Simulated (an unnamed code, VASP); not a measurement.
# Te2Pt in two plane-wave programs, part 2 of 2

Wanted: the spread between two codes on one cell, functional and k mesh. The cell is taken from a series of runs on this material, whose earlier steps may have relaxed, scaled, displaced or heated it; both programs get it as it stands.

VASP 6.6.1 and the unnamed code.

So far: Starting point; the unnamed code: zone-centre phonons, PBE.

## Step 3: VASP: zone-centre phonons, PBE

Level of this step: PBE; plane waves and PAW (Pt, Te) (VASP).

The same cell, functional, mesh and smearing now go to VASP, with its own data sets.

Lines of VASP's logs that name or quote its potential files are left out.

INCAR

```
SYSTEM = Te2Pt
PREC = Accurate
ENCUT = 500
EDIFF = 1E-08
NELM = 120
ISMEAR = 1
SIGMA = 0.2
LREAL = .FALSE.
ALGO = Normal
GGA = PE
NBANDS = 17
LASPH = .TRUE.
LORBIT = 11
LWAVE = .FALSE.
LCHARG = .FALSE.
ISIF = 2
LDIPOL = .TRUE.
IDIPOL = 3
DIPOL = 0.5 0.5 0.323
LVHAR = .TRUE.
IBRION = 8
GGA_COMPAT = .FALSE.
NELMDL = -8
KPAR = 2
```

POSCAR

```
Te2Pt
1.0
    4.0206846930      0.0000000000      0.0000000000
   -2.0103423465      3.3805971697      0.0000000000
    0.0000000000      0.0000000000     31.0000000000
Pt Te
1 2
Direct
    0.3293463112      0.6586926225      0.3225806452
    0.6686601777      0.3373203554      0.3714572591
    0.6686601777      0.3373203554      0.2737040313
```

KPOINTS

```
Automatic mesh
0
Gamma
12 12 1
0 0 0
```

PAW data sets: Pt and Te (PBE family, release 64).

Launch:

```console
mpirun -np 2 vasp_std
```

Numbers of over 12 decimals in the logs are rounded to 6 here.

Output:

```text
[banner, memory and clock lines left out]
running    2 mpi-ranks, on    1 nodes
 distrk:  each k-point on    1 cores,    2 groups
 distr:  one band on    1 cores,    1 groups

 POSCAR found type information on POSCAR PtTe
 POSCAR found :  2 types and       3 ions
 LDA part: xc-table for (Slater+PW92), standard interpolation
 POSCAR, INCAR and KPOINTS ok, starting setup
 FFT: planning ... GRIDC
 FFT: planning ... GRID_SOFT
 FFT: planning ... GRID
 WAVECAR not read
 entering main loop
       N       E                     dE             d eps       ncg     rms          rms(c)
DAV:   1     0.159326190432E+03    0.15933E+03   -0.62339E+03  1462   0.852E+02
DAV:   2     0.664015976120E+01   -0.15269E+03   -0.14522E+03  2433   0.143E+02
DAV:   3    -0.125213768343E+02   -0.19162E+02   -0.18899E+02  1891   0.618E+01
DAV:   4    -0.128898934923E+02   -0.36852E+00   -0.36754E+00  2013   0.104E+01
DAV:   5    -0.128980105421E+02   -0.81170E-02   -0.81160E-02  2398   0.148E+00
DAV:   6    -0.128980892747E+02   -0.78733E-04   -0.78732E-04  2142   0.118E-01
DAV:   7    -0.128980929265E+02   -0.36518E-05   -0.36517E-05  2412   0.215E-02
DAV:   8    -0.128980929860E+02   -0.59473E-07   -0.59339E-07  2159   0.228E-03    0.126E+01
DAV:   9    -0.126851525681E+02    0.21294E+00   -0.12757E+00  1500   0.879E+00    0.783E+00
DAV:  10    -0.127248401535E+02   -0.39688E-01   -0.12237E+00  1814   0.924E+00    0.268E+00
DAV:  11    -0.125742555382E+02    0.15058E+00   -0.56080E-01  1747   0.604E+00    0.392E-01
DAV:  12    -0.125767198491E+02   -0.24643E-02   -0.36220E-02  1850   0.109E+00    0.317E-01
DAV:  13    -0.125759268240E+02    0.79303E-03   -0.31626E-03  1903   0.438E-01    0.101E-01
DAV:  14    -0.125759401268E+02   -0.13303E-04   -0.11305E-04  1896   0.792E-02    0.578E-02
[...]
DAV:  24    -0.125761053314E+02   -0.21845E-06   -0.94859E-09  1550   0.302E-04    0.307E-04
DAV:  25    -0.125761057062E+02   -0.37487E-06   -0.38156E-09  1483   0.203E-04    0.164E-04
DAV:  26    -0.125761058480E+02   -0.14178E-06   -0.23396E-09  1523   0.343E-04    0.122E-04
DAV:  27    -0.125761059699E+02   -0.12189E-06   -0.49943E-10  1492   0.162E-04    0.151E-04
DAV:  28    -0.125761059885E+02   -0.18627E-07   -0.52954E-11  1524   0.124E-04    0.700E-05
DAV:  29    -0.125761060147E+02   -0.26145E-07    0.41269E-10  1291   0.922E-05    0.485E-05
DAV:  30    -0.125761060282E+02   -0.13553E-07    0.58418E-10  1477   0.347E-05    0.216E-05
DAV:  31    -0.125761060316E+02   -0.34063E-08    0.61457E-10  1315   0.181E-05
   1 F= -.12576106E+02 E0= -.12573946E+02  d E =-.647945E-02
 Linear response reoptimize wavefunctions to high precision
DAV:   1    -0.125761060329E+02   -0.12988E-08    0.63670E-10  1172   0.131E-05
DAV:   2    -0.125761060330E+02   -0.19099E-10    0.63659E-10  1374   0.375E-06
 Linear response DOF=           6
 Linear response progress:
  Degree of freedom:   1/  6
       N       E                     dE             d eps       ncg     rms          rms(c)
RMM:   1    -0.260282320306E+00   -0.26028E+00   -0.27572E-01  4635   0.326E+00
RMM:   2    -0.255854268701E+00    0.44281E-02   -0.62212E-03  3854   0.461E-01    0.162E-01
RMM:   3    -0.256003915313E+00   -0.14965E-03   -0.24456E-04  3804   0.101E-01    0.100E-01
[... 4 lines left out ...]
RMM:   8    -0.256497296804E+00    0.95571E-05   -0.20331E-08  4219   0.147E-03    0.183E-04
RMM:   9    -0.256496086152E+00    0.12107E-05    0.14500E-07  4461   0.332E-04    0.647E-05
RMM:  10    -0.256496229528E+00   -0.14338E-06   -0.88222E-09  4458   0.152E-04    0.253E-05
RMM:  11    -0.256496402535E+00   -0.17301E-06   -0.46449E-08  4659   0.623E-05    0.161E-05
RMM:  12    -0.256496673416E+00   -0.27088E-06    0.27572E-08  4403   0.353E-05    0.416E-06
RMM:  13    -0.256496723555E+00   -0.50139E-07    0.87468E-09  4582   0.255E-05    0.211E-06
RMM:  14    -0.256496704495E+00    0.19060E-07    0.66789E-09  4403   0.180E-05    0.812E-07
RMM:  15    -0.256496695379E+00    0.91161E-08    0.81712E-09  3530   0.162E-05    0.219E-07
 first order change of Fermi-energy   0.85742E-03
 force on displaced ion       1 direction 1 :  -4.896  -0.033   0.000
 Linear response progress:
  Degree of freedom:   2/  6
       N       E                     dE             d eps       ncg     rms          rms(c)
RMM:   1    -0.259502418233E+00   -0.25950E+00   -0.27307E-01  2717   0.326E+00
RMM:   2    -0.255799602743E+00    0.37028E-02   -0.60972E-03  2249   0.457E-01    0.162E-01
RMM:   3    -0.255928354470E+00   -0.12875E-03   -0.26817E-04  2226   0.104E-01    0.998E-02
RMM:   4    -0.256528727091E+00   -0.60037E-03   -0.41376E-04  2375   0.114E-01    0.189E-02
RMM:   5    -0.256475734541E+00    0.52993E-04   -0.24851E-05  2460   0.300E-02    0.102E-02
RMM:   6    -0.256443510576E+00    0.32224E-04   -0.79701E-06  2434   0.157E-02    0.414E-03
RMM:   7    -0.256439443994E+00    0.40666E-05   -0.79722E-07  2495   0.501E-03    0.114E-03
RMM:   8    -0.256425005433E+00    0.14439E-04   -0.11820E-07  2538   0.169E-03    0.501E-04
[...]
RMM:   6    -0.273483316021E+00   -0.56268E-04   -0.19010E-05  2584   0.217E-02    0.327E-02
RMM:   7    -0.273650372343E+00   -0.16706E-03   -0.29686E-05  2591   0.245E-02    0.520E-03
RMM:   8    -0.273674371444E+00   -0.23999E-04   -0.13686E-06  2613   0.452E-03    0.422E-03
[... 10 lines left out ...]
RMM:  19    -0.273752999119E+00    0.51322E-06   -0.32146E-07  2776   0.748E-05    0.952E-06
RMM:  20    -0.273752983259E+00    0.15860E-07    0.49154E-08  2647   0.254E-05    0.576E-06
RMM:  21    -0.273752984219E+00   -0.95954E-09    0.17426E-08  2659   0.269E-05    0.365E-06
 first order change of Fermi-energy  -0.36025E-01
 force on displaced ion       1 direction 3 :   0.000  -0.001  -4.059
 Linear response progress:
  Degree of freedom:   4/  6
       N       E                     dE             d eps       ncg     rms          rms(c)
RMM:   1    -0.421571663487E-01   -0.42157E-01    0.32379E-02  6231   0.104E+00
RMM:   2    -0.415140548075E-01    0.64311E-03   -0.20222E-03  4115   0.227E-01    0.767E-02
RMM:   3    -0.414229798496E-01    0.91075E-04   -0.12959E-04  4074   0.623E-02    0.492E-02
RMM:   4    -0.413477343092E-01    0.75246E-04   -0.25941E-05  4318   0.279E-02    0.178E-02
RMM:   5    -0.413276376899E-01    0.20097E-04   -0.26855E-06  4401   0.960E-03    0.472E-03
RMM:   6    -0.413273779491E-01    0.25974E-06   -0.30261E-07  4481   0.353E-03    0.182E-03
RMM:   7    -0.413273539134E-01    0.24036E-07    0.65882E-08  4544   0.857E-04    0.122E-03
RMM:   8    -0.413270077672E-01    0.34615E-06    0.16324E-07  4455   0.520E-04    0.320E-04
RMM:   9    -0.413268848510E-01    0.12292E-06    0.10615E-07  4500   0.295E-04    0.773E-05
RMM:  10    -0.413268796327E-01    0.52182E-08    0.53743E-08  4558   0.837E-05    0.383E-05
 first order change of Fermi-energy  -0.50215E-03
 force on displaced ion       2 direction 1 :  -2.990  -0.011   0.002
 Linear response progress:
  Degree of freedom:   5/  6
       N       E                     dE             d eps       ncg     rms          rms(c)
RMM:   1    -0.417107269263E-01   -0.41711E-01    0.28423E-02  3578   0.103E+00
RMM:   2    -0.409793552767E-01    0.73137E-03   -0.19247E-03  2396   0.224E-01    0.732E-02
RMM:   3    -0.408870443350E-01    0.92311E-04   -0.11801E-04  2425   0.604E-02    0.465E-02
RMM:   4    -0.408074792114E-01    0.79565E-04   -0.26725E-05  2536   0.272E-02    0.184E-02
RMM:   5    -0.407840569530E-01    0.23422E-04   -0.10492E-05  2582   0.153E-02    0.869E-03
RMM:   6    -0.407784041396E-01    0.56528E-05   -0.46327E-06  2564   0.756E-03    0.345E-03
RMM:   7    -0.407781146854E-01    0.28945E-06   -0.62614E-08  2585   0.256E-03    0.104E-03
RMM:   8    -0.407779276030E-01    0.18708E-06   -0.13322E-07  2623   0.836E-04    0.572E-04
RMM:   9    -0.407774743987E-01    0.45320E-06    0.43509E-08  2594   0.448E-04    0.140E-04
RMM:  10    -0.407772777607E-01    0.19664E-06    0.23920E-08  2624   0.173E-04    0.498E-05
RMM:  11    -0.407772170934E-01    0.60667E-07   -0.75040E-09  2623   0.864E-05    0.177E-05
RMM:  12    -0.407772105751E-01    0.65184E-08   -0.53036E-09  2653   0.420E-05    0.137E-05
 first order change of Fermi-energy  -0.41573E-01
 force on displaced ion       2 direction 2 :  -0.000  -2.944   0.014
 Linear response progress:
  Degree of freedom:   6/  6
       N       E                     dE             d eps       ncg     rms          rms(c)
RMM:   1    -0.745535110613E-01   -0.74554E-01    0.85485E-02  4105   0.117E+00
RMM:   2    -0.729181484785E-01    0.16354E-02   -0.31490E-03  2543   0.330E-01    0.268E-01
RMM:   3    -0.720840830972E-01    0.83407E-03   -0.18149E-02  2731   0.440E-01    0.286E-01
RMM:   4    -0.679101853523E-01    0.41739E-02   -0.28455E-03  2534   0.197E-01    0.105E-01
RMM:   5    -0.678534056081E-01    0.56780E-04   -0.29192E-04  2548   0.716E-02    0.246E-02
RMM:   6    -0.679085016526E-01   -0.55096E-04   -0.82054E-06  2579   0.159E-02    0.174E-02
RMM:   7    -0.680069348238E-01   -0.98433E-04   -0.54555E-06  2596   0.116E-02    0.496E-03
RMM:   8    -0.680409289940E-01   -0.33994E-04   -0.15020E-06  2612   0.656E-03    0.272E-03
RMM:   9    -0.680489122298E-01   -0.79832E-05   -0.29982E-07  2605   0.230E-03    0.178E-03
RMM:  10    -0.681044206113E-01   -0.55508E-04   -0.20512E-06  2639   0.414E-03    0.108E-03
RMM:  11    -0.681046239433E-01   -0.20333E-06   -0.41027E-07  2645   0.651E-04    0.906E-04
RMM:  12    -0.681210085989E-01   -0.16385E-04   -0.48271E-07  2600   0.124E-03    0.472E-04
RMM:  13    -0.681353677604E-01   -0.14359E-04   -0.43861E-07  2725   0.103E-03    0.500E-04
RMM:  14    -0.681384473398E-01   -0.30796E-05   -0.89203E-07  2875   0.914E-04    0.732E-04
[...]
RMM:  21    -0.681366177965E-01    0.10803E-06   -0.51570E-08  2774   0.303E-05    0.395E-06
RMM:  22    -0.681366287407E-01   -0.10944E-07   -0.50900E-09  2443   0.163E-05    0.221E-06
RMM:  23    -0.681366504344E-01   -0.21694E-07    0.13867E-09  2406   0.151E-05    0.157E-06
RMM:  24    -0.681366912656E-01   -0.40831E-07   -0.12574E-08  2334   0.136E-05    0.755E-07
RMM:  25    -0.681367336324E-01   -0.42367E-07   -0.43520E-09  2306   0.131E-05    0.385E-07
RMM:  26    -0.681367572140E-01   -0.23582E-07   -0.62825E-09  2134   0.129E-05    0.827E-07
RMM:  27    -0.681367701433E-01   -0.12929E-07   -0.33546E-09  2058   0.127E-05    0.622E-07
RMM:  28    -0.681367703386E-01   -0.19522E-09   -0.33405E-09  1910   0.126E-05    0.196E-07
 first order change of Fermi-energy  -0.12608E+01
 force on displaced ion       2 direction 3 :   0.000  -0.018  -7.171
 Linear response finished
```

Hardware: 2 MPI ranks of AMD EPYC 9R45 (Zen 5), shared host.

From OUTCAR (step 3):

```text
ion  position               nearest neighbor table
   1  0.329  0.659  0.323-   2 2.74   3 2.74   2 2.74   3 2.74   2 2.75   3 2.75
   2  0.669  0.337  0.371-   1 2.74   1 2.74   1 2.75   3 3.03
   3  0.669  0.337  0.274-   1 2.74   1 2.74   1 2.75   2 3.03

  LATTYP: Found a base centered orthorhombic cell.
 ALAT       =     4.0206846930
 B/A-ratio  =     1.6816027258
 C/A-ratio  =     7.7101295841

 Subroutine GETGRP returns: Found  4 space group operations
 (whereof  2 operations were pure point group operations)

The static configuration has the point symmetry C_1h.
 The point group associated with its full space group is C_2v.

 Found     43 irreducible k-points:

   k-points           NKPTS =     43   k-points in BZ     NKDIM =     43   number of bands    NBANDS=     17

   dimension x,y,z NGX =    30 NGY =   30 NGZ =  240
   dimension x,y,z NGXF=    60 NGYF=   60 NGZF=  480

   ENCUT  =  500.0 eV  36.75 Ry    6.06 a.u.   7.33  7.17 56.52*2*pi/ulx,y,z

   NELECT =      22.0000    total number of electrons

 k-points in reciprocal lattice and weights: Automatic mesh
   0.00000000  0.00000000  0.00000000       0.007
   0.08333333 -0.00000000  0.00000000       0.028
   0.16666667 -0.00000000  0.00000000       0.028
   0.25000000 -0.00000000  0.00000000       0.028
   0.33333333  0.00000000  0.00000000       0.028
   0.41666667 -0.00000000  0.00000000       0.028
   0.50000000 -0.00000000  0.00000000       0.014
   0.00000000  0.08333333  0.00000000       0.014
   0.08333333  0.08333333  0.00000000       0.028
[...]
0.16666667  0.41666667  0.00000000       0.014
   0.00000000  0.50000000  0.00000000       0.007

 dipolmoment           0.000000      0.000000      0.000000 electrons x Angstroem

 average (electrostatic) potential at core
       1 -76.2632       2 -97.2373       3 -97.2373

  Total       -0.9856331     -0.3589518     -0.0599465      0.0000000      0.0000000      0.0000000
  in kB       -3.7477509     -1.3648710     -0.2279394      0.0000000      0.0000000      0.0000000
  external PRESSURE =      -1.7801871 kB  Pullay stress =       0.0000000 kB

  energy-cutoff  :      500.00
  volume of cell :      421.36
      direct lattice vectors                 reciprocal lattice vectors
     4.020684693  0.000000000  0.000000000     0.248713858  0.147902863  0.000000000
    -2.010342346  3.380597170  0.000000000     0.000000000  0.295805726  0.000000000
     0.000000000  0.000000000 31.000000000     0.000000000  0.000000000  0.032258065

 POSITION                                       TOTAL-FORCE (eV/Angst)
 -----------------------------------------------------------------------------------
     -0.00000      2.22677     10.00000         0.000000      0.001807      0.000000
      2.01034      1.14034     11.51518        -0.000000     -0.000904     -0.015010
      2.01034      1.14034      8.48482        -0.000000     -0.000904      0.015010
 -----------------------------------------------------------------------------------
    total drift:                                0.000000      0.000035      0.000018

 Eigenvectors and eigenvalues of the dynamical matrix
 ----------------------------------------------------

   1 f  =    4.594745 THz    28.869632 2PiTHz  153.264186 cm-1    19.002329 meV
             X         Y         Z           dx          dy          dz
     -0.000000  2.226774 10.000000     0.000000    0.037339   -0.000000
      2.010342  1.140344 11.515175     0.000000   -0.022963   -0.706240
      2.010342  1.140344  8.484825    -0.000000   -0.022963    0.706240

   2 f  =    3.421457 THz    21.497648 2PiTHz  114.127519 cm-1    14.150003 meV
             X         Y         Z           dx          dy          dz
     -0.000000  2.226774 10.000000     0.000000    0.000000    0.663948
      2.010342  1.140344 11.515175    -0.000000    0.076612   -0.523180
      2.010342  1.140344  8.484825    -0.000000   -0.076612   -0.523180

   3 f  =    3.289217 THz    20.666761 2PiTHz  109.716472 cm-1    13.603103 meV
             X         Y         Z           dx          dy          dz
     -0.000000  2.226774 10.000000    -0.752936   -0.000000    0.000000
      2.010342  1.140344 11.515175     0.465342    0.000000   -0.000000
      2.010342  1.140344  8.484825     0.465342    0.000000   -0.000000

   4 f  =    3.261001 THz    20.489473 2PiTHz  108.775282 cm-1    13.486410 meV
             X         Y         Z           dx          dy          dz
     -0.000000  2.226774 10.000000    -0.000000    0.751678   -0.000000
      2.010342  1.140344 11.515175     0.000000   -0.465044    0.034991
      2.010342  1.140344  8.484825     0.000000   -0.465044   -0.034991

   5 f  =    2.601665 THz    16.346743 2PiTHz   86.782201 cm-1    10.759617 meV
             X         Y         Z           dx          dy          dz
     -0.000000  2.226774 10.000000    -0.000000   -0.000000   -0.000000
      2.010342  1.140344 11.515175     0.707107   -0.000000    0.000000
      2.010342  1.140344  8.484825    -0.707107    0.000000    0.000000

   6 f  =    2.568328 THz    16.137282 2PiTHz   85.670205 cm-1    10.621747 meV
             X         Y         Z           dx          dy          dz
     -0.000000  2.226774 10.000000    -0.000000    0.000000    0.059367
      2.010342  1.140344 11.515175    -0.000000   -0.702837   -0.065250
      2.010342  1.140344  8.484825     0.000000    0.702837   -0.065250

   7 f/i=    0.000512 THz     0.003219 2PiTHz    0.017088 cm-1     0.002119 meV
             X         Y         Z           dx          dy          dz
     -0.000000  2.226774 10.000000     0.658094   -0.000000   -0.000000
      2.010342  1.140344 11.515175     0.532406   -0.000000   -0.000000
      2.010342  1.140344  8.484825     0.532406   -0.000000    0.000000

   8 f/i=    0.001299 THz     0.008162 2PiTHz    0.043329 cm-1     0.005372 meV
             X         Y         Z           dx          dy          dz
     -0.000000  2.226774 10.000000     0.000000    0.658472    0.000000
      2.010342  1.140344 11.515175     0.000000    0.532172    0.000104
      2.010342  1.140344  8.484825     0.000000    0.532172   -0.000104

   9 f/i=    0.421152 THz     2.646174 2PiTHz   14.048105 cm-1     1.741742 meV
             X         Y         Z           dx          dy          dz
     -0.000000  2.226774 10.000000     0.000000   -0.000000    0.745419
      2.010342  1.140344 11.515175     0.000000   -0.012263    0.471196
      2.010342  1.140344  8.484825     0.000000    0.012263    0.471196

 ELASTIC MODULI CONTR FROM IONIC RELAXATION (kBar)
 Direction    XX          YY          ZZ          XY          YZ          ZX
 --------------------------------------------------------------------------------
 XX        -127.9206    -59.8019   -134.5872     -0.0000     -0.0000      0.0000
 YY         -59.8019   -111.2350   -126.8420     -0.0000     -0.0000     -0.0000
 ZZ        -134.5872   -126.8420   -190.6683     -0.0000     -0.0000     -0.0000
 XY          -0.0000     -0.0000     -0.0000    -36.4745     -0.0000     -0.0000
 YZ          -0.0000     -0.0000     -0.0000     -0.0000    -55.7036      0.0000
 ZX           0.0000     -0.0000     -0.0000     -0.0000      0.0000    -53.9977
 --------------------------------------------------------------------------------

 vacuum level on the upper side and lower side of the slab         2.229         2.229
```

Energies printed during the response cycles are not total energies of the cell.

## Step 4: Differences

Known differences besides the potentials themselves: the unnamed code cuts the interaction across the vacuum, VASP repeats the sheet with a dipole correction (LDIPOL); the data sets hold 50 valence electrons in the unnamed code (on its PAW soft_1 files) and 22 in VASP; the cutoff is 420 eV in the unnamed code and 500 eV in VASP. Total energies have different zeros and are not compared.

Compared:

| quantity | unnamed code | VASP | difference |
| --- | --- | --- | --- |
| optical mode 1 (cm⁻¹) | 85.7 | 85.7 | +0.02 % |
| optical mode 2 (cm⁻¹) | 86.8 | 86.8 | +0.00 % |
| optical mode 3 (cm⁻¹) | 108.7 | 108.8 | -0.06 % |
| optical mode 4 (cm⁻¹) | 109.6 | 109.7 | -0.09 % |
| optical mode 5 (cm⁻¹) | 114.2 | 114.1 | +0.03 % |
| optical mode 6 (cm⁻¹) | 152.5 | 153.3 | -0.49 % |

Modes are paired by rising frequency, not by their patterns, so a pair may set unlike modes beside each other; they are those without the splitting of longitudinal modes. Where the cell holds vacuum, a pressure given here is an average over it and none of the material.

## Step 5: Summary of results

```json
{
  "r.m.s. difference of the optical zone-centre modes, each program's sorted by frequency (zone-centre phonons, PBE)": "0.31 cm⁻¹"
}
```

In words: The r.m.s. difference of the optical zone-centre modes, each program's sorted by frequency is 0.31 cm⁻¹ (zone-centre phonons, PBE). The data sets hold unlike numbers of valence electrons (50 in the unnamed code and 22 in VASP), so part of the differences may come from the potentials. What causes the difference of the zone-centre phonons, PBE pair stays open here. How closely two codes agree says nothing of how well the functional describes the real material.

## Correction: the dipole correction in a response run

The input of VASP's phonon run in step 3 combines linear response (IBRION = 8) with the dipole correction (LDIPOL). VASP doesn't warn of that, but in this version the combination can spoil the modes that move atoms along the normal. The modes show it: a free slab can be moved in any direction at no cost, so three of them must be zero, yet only two lie within 10 cm⁻¹ of zero.

The rerun leaves the dipole correction out. Changes to INCAR:

```diff
-LDIPOL = .TRUE.
-IDIPOL = 3
-DIPOL = 0.5 0.5 0.323
-LVHAR = .TRUE.
-KPAR = 2
+KPAR = 8
```

KPAR shares the k points among the ranks. Before and after:

| run | LDIPOL |
| --- | --- |
| first run | on |
| rerun | off |
| finite displacements | on |

The modes in cm⁻¹, with imaginary ones negative and each column sorted, so that a row need not be the same vibration throughout:

| no. | first run | rerun | finite displacements | unnamed code, unchanged |
| --- | --- | --- | --- | --- |
| 1 | -14.0 | -0.1 | 0.0 | 0.0 |
| 2 | 0.0 | 0.0 | 0.0 | 0.0 |
| 3 | 0.0 | 0.0 | 0.0 | 0.0 |
| 4 | 85.7 | 85.6 | 85.5 | 85.7 |
| 5 | 86.8 | 86.8 | 86.6 | 86.8 |
| 6 | 108.8 | 108.8 | 108.9 | 108.7 |
| 7 | 109.7 | 109.7 | 109.9 | 109.6 |
| 8 | 114.1 | 113.8 | 113.8 | 114.2 |
| 9 | 153.3 | 153.4 | 153.3 | 152.5 |

Finite displacements (IBRION = 6) are an independent check, and do work with the dipole correction. Row by row, the rerun and that check differ by at most 0.2 cm⁻¹. The first run was on 2 MPI ranks of AMD EPYC 9R45 (Zen 5), shared host. The new runs used another build of VASP 6.6.1, on 8 MPI ranks of AMD EPYC (Zen 3) in a virtual machine, shared host.

Row by row, the first run and the rerun differ most at no. 1 (-14.0 against -0.1 cm⁻¹). Row by row, the rerun and the unnamed code differ by at most 1.0 cm⁻¹. These values supersede the first ones. Other numbers and conclusions above still rest on the first settings, and may be off too.

[Lines on the potential files, build, host, timing and source positions are cut from VASP's logs without a mark.]

[Logs are printed without paths, hosts, clocks, repeated set-up lines and the standing remarks that a program may print on its own settings, such as how far it seeks lower states.]

[Hosts, paths, dates, database ids (printed as entryN), source tags and the programs' standing remarks are cut or masked in the printed files.]

[VASP runs that did not converge can be left out without a line of their own.]
